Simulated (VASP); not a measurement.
Set up this calculation in VASP 6.6.1, as the native input.

- Task: dielectric tensor
- Functional: r2SCAN
- Potentials or basis: VASP PAW PBE potentials, release 64 (Ga_d, P, In_d)
- Cutoff: 520 eV
- k mesh: 4 × 4 × 4
- Occupations: gaussian, width 0.01 eV
- Spin: no spin polarisation
- Dipole correction: no
- Further INCAR settings: ALGO = Normal; EDIFF = 1e-08

The structure of InGa3P4 lies in POSCAR:

```
InGa3P4
1.0
    5.5664661521      0.0000000000      0.0000000000
    0.0000000000      5.5664661521      0.0000000000
    0.0000000000      0.0000000000      5.5664661521
Ga P In
3 4 1
Direct
    0.5000000000      0.0000000000      0.0000000000
    0.0000000000      0.5000000000      0.0000000000
    0.0000000000      0.0000000000      0.5000000000
    0.7602244760      0.2397755240      0.2397755240
    0.2397755240      0.7602244760      0.2397755240
    0.2397755240      0.2397755240      0.7602244760
    0.7602244760      0.7602244760      0.7602244760
    0.5000000000      0.5000000000      0.5000000000
```

One way to write it, as run:

INCAR

```
PREC = Accurate ; ENCUT = 520
EDIFF = 1E-8 ; ISMEAR = 0
SIGMA = 0.01 ; LREAL = F
LASPH = T ; NELM = 80
ALGO = Normal ; ISIF = 2
LWAVE = F ; LCHARG = F
METAGGA = R2SCAN ; LMIXTAU = T
LCALCEPS = T ; KPAR = 4
```

KPOINTS

```
Automatic mesh
0
Gamma
  4 4 4
```

Potentials or basis: VASP PAW PBE potentials, release 64 (Ga_d, P, In_d).

Launch:

```sh
$ cat potpaw_PBE.64/Ga_d/POTCAR potpaw_PBE.64/P/POTCAR potpaw_PBE.64/In_d/POTCAR > POTCAR
$ mpirun -np 4 vasp_std > vasp.out
```

Results of the run:

```
Band gap on the k mesh                  : 1.59 eV
Electronic dielectric tensor (diagonal) : 9.32
Born charges (mean of the diagonal)     : Ga +2.26; P -2.29; In +2.36 e
```

Caveat: spin-orbit coupling is left out, which moves the levels of the heavy elements.

Run time: 74 min on 4 MPI ranks on Intel(R) Xeon(R) Platinum 8259CL CPU @ 2.50GHz (Skylake/Cascade Lake) (shared host), peak memory 0.8 GiB a rank.

Follow-up:

There is a warning in the output of the VASP run above:

```
One or more components of EFIELD_PEAD are too large for comfort. In
all probability, you are too near to the onset of Zener tunneling.
Possible SOLUTIONS:
) Choose a smaller electric field.
) Use a less dense grid of k-points.
```

The finite field is too strong for this gap and k mesh. Near the onset of Zener tunnelling the polarised state is no longer stable, and the response needn't be linear. A weaker field also needs a tight EDIFF, as the signal shrinks with it.

So the calculation was run again with this line in the INCAR, all else as before:

```
EFIELD_PEAD = 0.002 0.002 0.002
```

The warning no longer appears.

|  | first run | second run |
| --- | --- | --- |
| electronic dielectric constant, mean of the diagonal | 9.32 | 9.31 |
| largest Born charge in size, mean of the diagonal (e) | 2.36 | 2.38 |

Here the values hardly move, which could only be known by checking.

Both runs used VASP 6.6.1, the later one in a build with local bug fixes. The second took 46 min on one core of an Intel Xeon 6975P-C, on a shared host.
